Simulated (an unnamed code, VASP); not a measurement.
**Cross-check of GaP between VASP and the unnamed code**

Wanted: the spread between two codes on one cell, functional and k mesh. The cell is taken from a series of runs on this material, whose earlier steps may have relaxed, scaled, displaced or heated it; both programs get it as it stands.

Main program and level: unnamed code; plane waves, with VASP 6.6.1 beside it; LDA.

### 1. Set-up

The structure is cubic, space group F-43m (No. 216). Conventional cell: a = 5.424 Å, b = 5.424 Å, c = 5.424 Å, α = 90.00°, β = 90.00°, γ = 90.00°. Nearest to Ga lie 4 P at 2.35 Å. Nearest to P lie 4 Ga at 2.35 Å. Farther neighbours are not listed.

### 2. VASP: zone-centre phonons, LDA, pair 1

Second derivatives magnify differences that forces hide, and they need a tight electronic threshold.

Lines of VASP's logs that name or quote its potential files are left out.

Input file INCAR:

```
SYSTEM = GaP
PREC = Accurate
ENCUT = 500
EDIFF = 1E-08
NELM = 120
ISMEAR = 0
SIGMA = 0.01
LREAL = .FALSE.
ALGO = Normal
GGA = PW92
NBANDS = 15
LORBIT = 11
LWAVE = .FALSE.
LCHARG = .FALSE.
ISIF = 2
IBRION = 8
LEPSILON = .TRUE.
LASPH = .TRUE.
GGA_COMPAT = .FALSE.
EFERMI = MIDGAP
```

Input file POSCAR:

```
GaP
1.0
    0.0000000000      2.7119519557      2.7119519557
    2.7119519557      0.0000000000      2.7119519557
    2.7119519557      2.7119519557      0.0000000000
Ga P
1 1
Direct
    0.0000000000      0.0000000000      0.0000000000
    0.2500000000      0.2500000000      0.2500000000
```

Input file KPOINTS:

```
Automatic mesh
0
Gamma
4 4 4
0 0 0
```

Potentials, in the order of the species: Ga_d and P (LDA family, release 64).

On the command line:

```bash
$ mpirun -np 1 vasp_std
```

Numbers of over 12 decimals in the logs are rounded to 6 here.

Output:

```text
[banner, memory and clock lines left out]
running    1 mpi-ranks, on    1 nodes
 distrk:  each k-point on    1 cores,    1 groups
 distr:  one band on    1 cores,    1 groups

 POSCAR found type information on POSCAR GaP
 POSCAR found :  2 types and       2 ions
|                                                                             |
|               ----> ADVICE to this user running VASP <----                  |
|                                                                             |
|     You enforced a specific xc type in the INCAR file but a different       |
|     [... a line on the potential file left out ...]
|     I HOPE YOU KNOW WHAT YOU ARE DOING!                                     |
|                                                                             |

 LDA part: xc-table for (Slater(with rela. corr.)+PW92), standard interpolation
 POSCAR, INCAR and KPOINTS ok, starting setup
 FFT: planning ... GRIDC
 FFT: planning ... GRID_SOFT
 FFT: planning ... GRID
 WAVECAR not read
 entering main loop
       N       E                     dE             d eps       ncg     rms          rms(c)
DAV:   1     0.801063917868E+02    0.80106E+02   -0.87894E+03   248   0.170E+03
DAV:   2    -0.447828383693E+01   -0.84585E+02   -0.80357E+02   268   0.320E+02
DAV:   3    -0.105464525623E+02   -0.60682E+01   -0.60445E+01   317   0.691E+01
DAV:   4    -0.106507014122E+02   -0.10425E+00   -0.10418E+00   276   0.957E+00
DAV:   5    -0.106525199999E+02   -0.18186E-02   -0.18185E-02   331   0.113E+00    0.441E+00
DAV:   6    -0.103499338791E+02    0.30259E+00   -0.41764E-01   360   0.114E+01    0.287E+00
DAV:   7    -0.102956076795E+02    0.54326E-01   -0.10206E-01   304   0.227E+00    0.109E+00
DAV:   8    -0.102905167044E+02    0.50910E-02   -0.13817E-02   304   0.134E+00    0.206E-01
DAV:   9    -0.102904988376E+02    0.17867E-04   -0.11537E-03   359   0.458E-01    0.657E-02
DAV:  10    -0.102904995785E+02   -0.74086E-06   -0.54091E-05   373   0.896E-02    0.265E-02
DAV:  11    -0.102905076327E+02   -0.80542E-05   -0.99536E-06   284   0.483E-02    0.776E-03
DAV:  12    -0.102905074373E+02    0.19536E-06   -0.57647E-07   320   0.845E-03    0.530E-03
DAV:  13    -0.102905074189E+02    0.18469E-07   -0.21982E-07   296   0.469E-03    0.942E-04
DAV:  14    -0.102905074179E+02    0.97316E-09   -0.97535E-09   205   0.127E-03
   1 F= -.10290507E+02 E0= -.10290507E+02  d E =0.000000E+00
 Linear response reoptimize wavefunctions to high precision
DAV:   1    -0.102905074180E+02   -0.69122E-10   -0.18931E-09   285   0.381E-04
DAV:   2    -0.102905074179E+02    0.81855E-10   -0.18666E-10   162   0.124E-04
 Linear response G [H, r] |phi>, progress :
  Direction:   1
       N       E                     dE             d eps       ncg     rms
RMM:   1    -0.394522415272E+02   -0.39452E+02    0.18542E+02   289   0.240E+02
RMM:   2    -0.587404947088E+02   -0.19288E+02   -0.20821E+01   485   0.331E+01
RMM:   3    -0.594763961730E+02   -0.73590E+00   -0.19304E+00   492   0.809E+00
RMM:   4    -0.595073194972E+02   -0.30923E-01   -0.94047E-02   497   0.203E+00
RMM:   5    -0.595078702429E+02   -0.55075E-03   -0.89816E-03   502   0.572E-01
RMM:   6    -0.595080051895E+02   -0.13495E-03   -0.88830E-04   497   0.196E-01
RMM:   7    -0.595080297627E+02   -0.24573E-04   -0.17309E-04   511   0.699E-02
RMM:   8    -0.595080317598E+02   -0.19971E-05   -0.24627E-05   506   0.261E-02
RMM:   9    -0.595080320488E+02   -0.28897E-06   -0.49406E-06   511   0.107E-02
RMM:  10    -0.595080323364E+02   -0.28763E-06   -0.15852E-06   506   0.498E-03
RMM:  11    -0.595080322866E+02    0.49776E-07    0.10062E-06   434   0.205E-03
RMM:  12    -0.595080322607E+02    0.25924E-07   -0.20966E-07   348   0.990E-04
RMM:  13    -0.595080322610E+02   -0.27141E-09   -0.78915E-08   269   0.464E-04
 Linear response G [H, r] |phi>, progress :
  Direction:   2
       N       E                     dE             d eps       ncg     rms
RMM:   1    -0.402344774730E+02   -0.40234E+02    0.16398E+02   291   0.239E+02
RMM:   2    -0.581128044500E+02   -0.17878E+02   -0.12052E+01   470   0.331E+01
RMM:   3    -0.597064702143E+02   -0.15937E+01   -0.18595E+00   478   0.817E+00
RMM:   4    -0.597380782745E+02   -0.31608E-01   -0.97193E-02   491   0.210E+00
RMM:   5    -0.597399450354E+02   -0.18668E-02   -0.10774E-02   490   0.594E-01
RMM:   6    -0.597400324920E+02   -0.87457E-04   -0.73128E-04   491   0.208E-01
RMM:   7    -0.597400971847E+02   -0.64693E-04   -0.25304E-04   509   0.758E-02
RMM:   8    -0.597400989345E+02   -0.17498E-05   -0.31836E-05   502   0.279E-02
RMM:   9    -0.597400995268E+02   -0.59231E-06   -0.84147E-06   504   0.115E-02
RMM:  10    -0.597400997594E+02   -0.23258E-06   -0.22484E-06   478   0.527E-03
RMM:  11    -0.597400997230E+02    0.36343E-07   -0.67094E-07   426   0.217E-03
[...]
RMM:   6    -0.265226563255E+01   -0.13992E-05   -0.98576E-06   506   0.125E-02
RMM:   7    -0.265226541666E+01    0.21589E-06    0.66081E-07   494   0.435E-03
RMM:   8    -0.265226560126E+01   -0.18460E-06   -0.45153E-07   481   0.152E-03
RMM:   9    -0.265226555429E+01    0.46973E-07    0.13712E-07   389   0.514E-04
RMM:  10    -0.265226557168E+01   -0.17388E-07   -0.21589E-08   328   0.204E-04
RMM:  11    -0.265226556775E+01    0.39330E-08    0.22693E-08   225   0.825E-05
[...]
N       E                     dE             d eps       ncg     rms          rms(c)
RMM:   1    -0.355021170514E+00   -0.35502E+00    0.62522E+00   605   0.939E+00
RMM:   2    -0.228586725590E+01   -0.19308E+01   -0.64607E-02  1053   0.181E+00    0.210E+00
RMM:   3    -0.224126760998E+01    0.44600E-01   -0.33334E-02  1054   0.115E+00    0.125E+00
RMM:   4    -0.229894335434E+01   -0.57676E-01   -0.33477E-02  1064   0.120E+00    0.159E-01
RMM:   5    -0.230503116500E+01   -0.60878E-02   -0.26154E-03  1091   0.338E-01    0.615E-02
RMM:   6    -0.231050367589E+01   -0.54725E-02   -0.13335E-04  1111   0.109E-01    0.410E-02
RMM:   7    -0.231088814485E+01   -0.38447E-03   -0.49349E-05  1080   0.420E-02    0.289E-03
RMM:   8    -0.231116419431E+01   -0.27605E-03    0.21975E-05  1086   0.141E-02    0.106E-03
RMM:   9    -0.231110330514E+01    0.60889E-04    0.23126E-07  1139   0.558E-03    0.342E-04
RMM:  10    -0.231110236865E+01    0.93649E-06    0.30717E-06  1143   0.213E-03    0.158E-04
RMM:  11    -0.231109932084E+01    0.30478E-05    0.44285E-07  1134   0.699E-04    0.533E-05
RMM:  12    -0.231109561694E+01    0.37039E-05    0.32755E-08   959   0.264E-04    0.196E-05
RMM:  13    -0.231109607521E+01   -0.45827E-06    0.33727E-08   499   0.104E-04    0.193E-05
RMM:  14    -0.231109571812E+01    0.35710E-06    0.24191E-08   362   0.598E-05    0.150E-06
 change of polarisation eV/A/(eV/A) component  2 :     1.594     4.390     0.292
 dielectric tensor                  component  2 :     7.232    20.916     1.326
 Linear response to external field, progress :
  Direction:   3
       N       E                     dE             d eps       ncg     rms          rms(c)
RMM:   1    -0.375753178299E+00   -0.37575E+00    0.60449E+00   605   0.939E+00
RMM:   2    -0.228605840552E+01   -0.19103E+01   -0.64865E-02  1052   0.181E+00    0.210E+00
RMM:   3    -0.224127504947E+01    0.44783E-01   -0.32870E-02  1055   0.115E+00    0.125E+00
RMM:   4    -0.229896721556E+01   -0.57692E-01   -0.33265E-02  1065   0.120E+00    0.159E-01
RMM:   5    -0.230500934138E+01   -0.60421E-02   -0.25566E-03  1094   0.335E-01    0.615E-02
RMM:   6    -0.231050321424E+01   -0.54939E-02   -0.13058E-04  1109   0.108E-01    0.412E-02
RMM:   7    -0.231088844064E+01   -0.38523E-03   -0.65857E-05  1083   0.414E-02    0.281E-03
RMM:   8    -0.231116508541E+01   -0.27664E-03    0.20266E-05  1092   0.138E-02    0.107E-03
RMM:   9    -0.231110289389E+01    0.62192E-04    0.18083E-06  1131   0.544E-03    0.359E-04
RMM:  10    -0.231110126592E+01    0.16280E-05    0.28626E-06  1140   0.212E-03    0.157E-04
RMM:  11    -0.231109816283E+01    0.31031E-05    0.65916E-08  1149   0.694E-04    0.582E-05
RMM:  12    -0.231109432797E+01    0.38349E-05    0.38362E-07   936   0.262E-04    0.182E-05
RMM:  13    -0.231109474979E+01   -0.42182E-06    0.18371E-08   488   0.103E-04    0.180E-05
RMM:  14    -0.231109434867E+01    0.40112E-06   -0.29880E-09   370   0.598E-05    0.422E-06
 change of polarisation eV/A/(eV/A) component  3 :     1.270     0.625     4.390
 dielectric tensor                  component  3 :     5.759     2.835    20.916
 Linear response DOF=           2
 Linear response progress:
  Degree of freedom:   1/  2
       N       E                     dE             d eps       ncg     rms          rms(c)
RMM:   1    -0.166814162805E+00   -0.16681E+00    0.12811E-01   681   0.866E+00
RMM:   2    -0.165479691747E+00    0.13345E-02   -0.27321E-02  1001   0.133E+00    0.574E-02
RMM:   3    -0.165406014566E+00    0.73677E-04   -0.30847E-03  1051   0.358E-01    0.435E-02
RMM:   4    -0.165180087605E+00    0.22593E-03    0.25590E-04  1100   0.979E-02    0.755E-03
RMM:   5    -0.165164464303E+00    0.15623E-04    0.31789E-04  1121   0.327E-02    0.200E-03
RMM:   6    -0.165178036032E+00   -0.13572E-04    0.18708E-04  1126   0.126E-02    0.707E-04
RMM:   7    -0.165185999998E+00   -0.79640E-05    0.10242E-04  1104   0.480E-03    0.115E-04
RMM:   8    -0.165193293815E+00   -0.72938E-05    0.24778E-05  1139   0.208E-03    0.607E-05
RMM:   9    -0.165193039409E+00    0.25441E-06    0.23909E-05  1113   0.886E-04    0.410E-05
RMM:  10    -0.165195143137E+00   -0.21037E-05   -0.38101E-07  1114   0.398E-04    0.113E-05
RMM:  11    -0.165194560972E+00    0.58216E-06    0.61821E-06  1123   0.182E-04    0.597E-06
RMM:  12    -0.165195066787E+00   -0.50581E-06    0.99124E-07  1172   0.838E-05    0.204E-06
RMM:  13    -0.165194938261E+00    0.12853E-06    0.24866E-06  1078   0.376E-05    0.809E-07
RMM:  14    -0.165195163130E+00   -0.22487E-06    0.42764E-07   976   0.191E-05    0.569E-07
RMM:  15    -0.165195107830E+00    0.55300E-07    0.80471E-07   847   0.923E-06    0.139E-07
RMM:  16    -0.165195179256E+00   -0.71425E-07    0.10852E-07   614   0.484E-06    0.151E-07
RMM:  17    -0.165195167178E+00    0.12078E-07    0.21585E-07   529   0.283E-06    0.427E-08
 first order change of Fermi-energy  -0.10417E+01
 force on displaced ion       1 direction 1 : -10.220  -0.000  -0.000
 Born effective charge ion    1 direction 1 :   1.862   0.000   0.000
 Linear response progress:
  Degree of freedom:   2/  2
       N       E                     dE             d eps       ncg     rms          rms(c)
RMM:   1    -0.505567358739E-01   -0.50557E-01    0.10050E-02  1178   0.180E+00
RMM:   2    -0.476527544485E-01    0.29040E-02   -0.49610E-03   996   0.505E-01    0.123E-01
RMM:   3    -0.477313351993E-01   -0.78581E-04   -0.17900E-04  1061   0.150E-01    0.613E-02
RMM:   4    -0.480100631554E-01   -0.27873E-03    0.10384E-04  1063   0.668E-02    0.116E-02
RMM:   5    -0.480394191982E-01   -0.29356E-04    0.41934E-05  1117   0.219E-02    0.687E-03
RMM:   6    -0.480308825883E-01    0.85366E-05    0.17314E-06  1074   0.747E-03    0.461E-03
RMM:   7    -0.480303637598E-01    0.51883E-06   -0.28277E-06  1103   0.294E-03    0.397E-04
RMM:   8    -0.480270356226E-01    0.33281E-05   -0.55961E-07  1059   0.889E-04    0.769E-05
RMM:   9    -0.480264286004E-01    0.60702E-06    0.14683E-08  1106   0.280E-04    0.176E-05
RMM:  10    -0.480265106714E-01   -0.82071E-07    0.36340E-09  1065   0.982E-05    0.756E-06
RMM:  11    -0.480265309765E-01   -0.20305E-07   -0.12098E-08  1103   0.418E-05    0.706E-06
RMM:  12    -0.480265285580E-01    0.24185E-08   -0.14983E-09  1054   0.173E-05    0.144E-06
 first order change of Fermi-energy   0.10420E+01
 force on displaced ion       2 direction 1 : -10.183   0.000   0.000
 Born effective charge ion    2 direction 1 :  -4.028   0.000   0.000
 Born effective charges drift removed
 Linear response finished
```

Hardware: 1 MPI rank of Intel Xeon 6975P-C (Granite Rapids), shared host.

Parts of OUTCAR (step 2):

```text
ion  position               nearest neighbor table
   1  0.000  0.000  0.000-   2 2.35   2 2.35   2 2.35   2 2.35
   2  0.250  0.250  0.250-   1 2.35   1 2.35   1 2.35   1 2.35

  LATTYP: Found a face centered cubic cell.
 ALAT       =     5.4239039114

 Subroutine GETGRP returns: Found 24 space group operations
 (whereof 24 operations were pure point group operations)

The static configuration has the point symmetry T_d .

 Found      8 irreducible k-points:

   k-points           NKPTS =      8   k-points in BZ     NKDIM =      8   number of bands    NBANDS=     15

   dimension x,y,z NGX =    28 NGY =   28 NGZ =   28
   dimension x,y,z NGXF=    56 NGYF=   56 NGZF=   56

   ENCUT  =  500.0 eV  36.75 Ry    6.06 a.u.   6.99  6.99  6.99*2*pi/ulx,y,z

   NELECT =      18.0000    total number of electrons

 k-points in reciprocal lattice and weights: Automatic mesh
   0.00000000  0.00000000  0.00000000       0.016
   0.25000000  0.00000000  0.00000000       0.125
   0.50000000  0.00000000  0.00000000       0.062
   0.25000000  0.25000000  0.00000000       0.094
   0.50000000  0.25000000  0.00000000       0.375
  -0.25000000  0.25000000  0.00000000       0.188
   0.50000000  0.50000000  0.00000000       0.047
  -0.25000000  0.50000000  0.25000000       0.094

 average (electrostatic) potential at core
       1 -66.4428       2 -84.3829

  Total       -0.2738555     -0.2738555     -0.2738555     -0.0000000      0.0000000      0.0000000
  in kB      -10.9990719    -10.9990719    -10.9990719     -0.0000000      0.0000000      0.0000000
  external PRESSURE =     -10.9990719 kB  Pullay stress =       0.0000000 kB

  energy-cutoff  :      500.00
  volume of cell :       39.89
      direct lattice vectors                 reciprocal lattice vectors
     0.000000000  2.711951956  2.711951956    -0.184369048  0.184369048  0.184369048
     2.711951956  0.000000000  2.711951956     0.184369048 -0.184369048  0.184369048
     2.711951956  2.711951956  0.000000000     0.184369048  0.184369048 -0.184369048

 POSITION                                       TOTAL-FORCE (eV/Angst)
 -----------------------------------------------------------------------------------
      0.00000      0.00000      0.00000         0.000000      0.000000      0.000000
      1.35598      1.35598      1.35598        -0.000000     -0.000000     -0.000000
 -----------------------------------------------------------------------------------
    total drift:                                0.000000      0.000000      0.000000

 MACROSCOPIC STATIC DIELECTRIC TENSOR (including local field effects in DFT)
 ------------------------------------------------------
          20.915759     0.000000    -0.000000
           0.000000    20.915759     0.000000
           0.000000     0.000000    20.915759
 ------------------------------------------------------

 PIEZOELECTRIC TENSOR (including local field effects)  for field in x, y, z        (C/m^2)
          XX          YY          ZZ          XY          YZ          ZX
  --------------------------------------------------------------------------------
  x     0.00000     0.00000     0.00000    -0.00000    -1.07828     0.00000
  y    -0.00000     0.00000     0.00000    -0.00000     0.00000    -1.07828
  z    -0.00000     0.00000     0.00000    -1.07828    -0.00000     0.00000

 BORN EFFECTIVE CHARGES (including local field effects) (in |e|, cummulative output)
 ---------------------------------------------------------------------------------
 ion    1
    1     2.94138    -0.00000     0.00000
    2     0.00000     2.94138     0.00000
    3     0.00000    -0.00000     2.94138
 ion    2
    1    -2.94138     0.00000    -0.00000
    2    -0.00000    -2.94138    -0.00000
    3     0.00000     0.00000    -2.94138

 Eigenvectors and eigenvalues of the dynamical matrix
 ----------------------------------------------------

   1 f  =   10.778212 THz    67.721503 2PiTHz  359.522450 cm-1    44.575083 meV
             X         Y         Z           dx          dy          dz
      0.000000  0.000000  0.000000     0.064317    0.550834   -0.028440
      1.355976  1.355976  1.355976    -0.096324   -0.824951    0.042593

   2 f  =   10.778212 THz    67.721503 2PiTHz  359.522450 cm-1    44.575083 meV
             X         Y         Z           dx          dy          dz
      0.000000  0.000000  0.000000     0.010073    0.027455    0.554534
      1.355976  1.355976  1.355976    -0.015086   -0.041118   -0.830493

   3 f  =   10.778212 THz    67.721503 2PiTHz  359.522450 cm-1    44.575083 meV
             X         Y         Z           dx          dy          dz
      0.000000  0.000000  0.000000    -0.551476    0.064744    0.006812
      1.355976  1.355976  1.355976     0.825912   -0.096963   -0.010202

   4 f/i=    0.008959 THz     0.056291 2PiTHz    0.298842 cm-1     0.037052 meV
             X         Y         Z           dx          dy          dz
      0.000000  0.000000  0.000000    -0.175800   -0.275308   -0.764811
      1.355976  1.355976  1.355976    -0.117385   -0.183828   -0.510677

   5 f/i=    0.008959 THz     0.056291 2PiTHz    0.298842 cm-1     0.037052 meV
             X         Y         Z           dx          dy          dz
      0.000000  0.000000  0.000000     0.570832    0.515262   -0.316691
      1.355976  1.355976  1.355976     0.381154    0.344049   -0.211460

   6 f/i=    0.008959 THz     0.056291 2PiTHz    0.298842 cm-1     0.037052 meV
             X         Y         Z           dx          dy          dz
      0.000000  0.000000  0.000000    -0.578690    0.591901   -0.080048
      1.355976  1.355976  1.355976    -0.386401    0.395223   -0.053449

 MACROSCOPIC STATIC DIELECTRIC TENSOR IONIC CONTRIBUTION
 ------------------------------------------------------
           3.847179     0.000000     0.000000
           0.000000     3.847179    -0.000000
           0.000000    -0.000000     3.847179
 ------------------------------------------------------

 ELASTIC MODULI CONTR FROM IONIC RELAXATION (kBar)
 Direction    XX          YY          ZZ          XY          YZ          ZX
 --------------------------------------------------------------------------------
 XX          -0.0000     -0.0000     -0.0000     -0.0000     -0.0000     -0.0000
 YY          -0.0000     -0.0000     -0.0000     -0.0000     -0.0000     -0.0000
 ZZ          -0.0000     -0.0000     -0.0000     -0.0000     -0.0000     -0.0000
 XY          -0.0000     -0.0000     -0.0000   -179.1434     -0.0000      0.0000
 YZ          -0.0000     -0.0000     -0.0000     -0.0000   -179.1434     -0.0000
 ZX          -0.0000     -0.0000     -0.0000      0.0000     -0.0000   -179.1434
 --------------------------------------------------------------------------------

 PIEZOELECTRIC TENSOR IONIC CONTR  for field in x, y, z        (C/m^2)
          XX          YY          ZZ          XY          YZ          ZX
  --------------------------------------------------------------------------------
  x     0.00000     0.00000     0.00000     0.00000     0.78117     0.00000
  y     0.00000     0.00000     0.00000    -0.00000     0.00000     0.78117
  z     0.00000     0.00000     0.00000     0.78117     0.00000    -0.00000
```

Energies printed during the response cycles are not total energies of the cell. The dielectric response converges more slowly with the mesh than energies do, so tensor and charges may still move on a finer one.

### Rerun: too coarse a k mesh for the dielectric tensor

The dielectric tensor of VASP's phonon run in step 2 comes from a 4×4×4 mesh. It converges far more slowly with the k mesh than the energy does, because the transitions with the least energy weigh most and often lie in a small part of the zone. VASP doesn't warn of that, so only denser meshes can show it.

The rerun has a denser mesh (without the modes, to save time). Changes to INCAR:

```diff
-IBRION = 8
```

KPOINTS:

```
Automatic mesh
0
Gamma
24 24 24
0 0 0
```

VASP rounds the bands to 16 for these ranks. Before and after:

| run | k mesh | ε∞ xx | Born charge xx of the first Ga (e) | Born charge xx of the first P (e) |
| --- | --- | --- | --- | --- |
| first run | 4×4×4 | 20.916 | 2.941 | -2.941 |
| the same again | 4×4×4 | 20.916 | 2.941 | -2.941 |
| test | 6×6×6 | 13.651 | 2.304 | -2.304 |
| test | 8×8×8 | 11.688 | 2.150 | -2.150 |
| test | 12×12×12 | 10.836 | 2.096 | -2.096 |
| test | 16×16×16 | 10.726 | 2.091 | -2.091 |
| rerun | 24×24×24 | 10.707 | 2.090 | -2.090 |

The last step of the series changes these results by at most 0.019 in ε∞ and 0.001 e, which is about how well the rerun is converged in this setting. The first run was on 1 MPI rank of Intel Xeon 6975P-C (Granite Rapids), shared host. The new runs used another build of VASP 6.6.1, on 16 MPI ranks of AMD EPYC (Zen 3) in a virtual machine, shared host.

ε∞ xx goes from 20.916 to 10.707 (-48.8 %), the Born charge xx of the first Ga goes from 2.941 to 2.090 e (-28.9 %) and the Born charge xx of the first P goes from -2.941 to -2.090 e (-28.9 %). These values supersede the first ones. Other numbers and conclusions above still rest on the first settings, and may be off too.

[end of part 1 of 2]

[Lines on the potential files, build, host, timing and source positions are cut from VASP's logs without a mark.]

[Logs are printed without paths, hosts, clocks, repeated set-up lines and the standing remarks that a program may print on its own settings, such as how far it seeks lower states.]

[Hosts, paths, dates, database ids (printed as entryN), source tags and the programs' standing remarks are cut or masked in the printed files.]

[VASP runs that did not converge can be left out without a line of their own.]
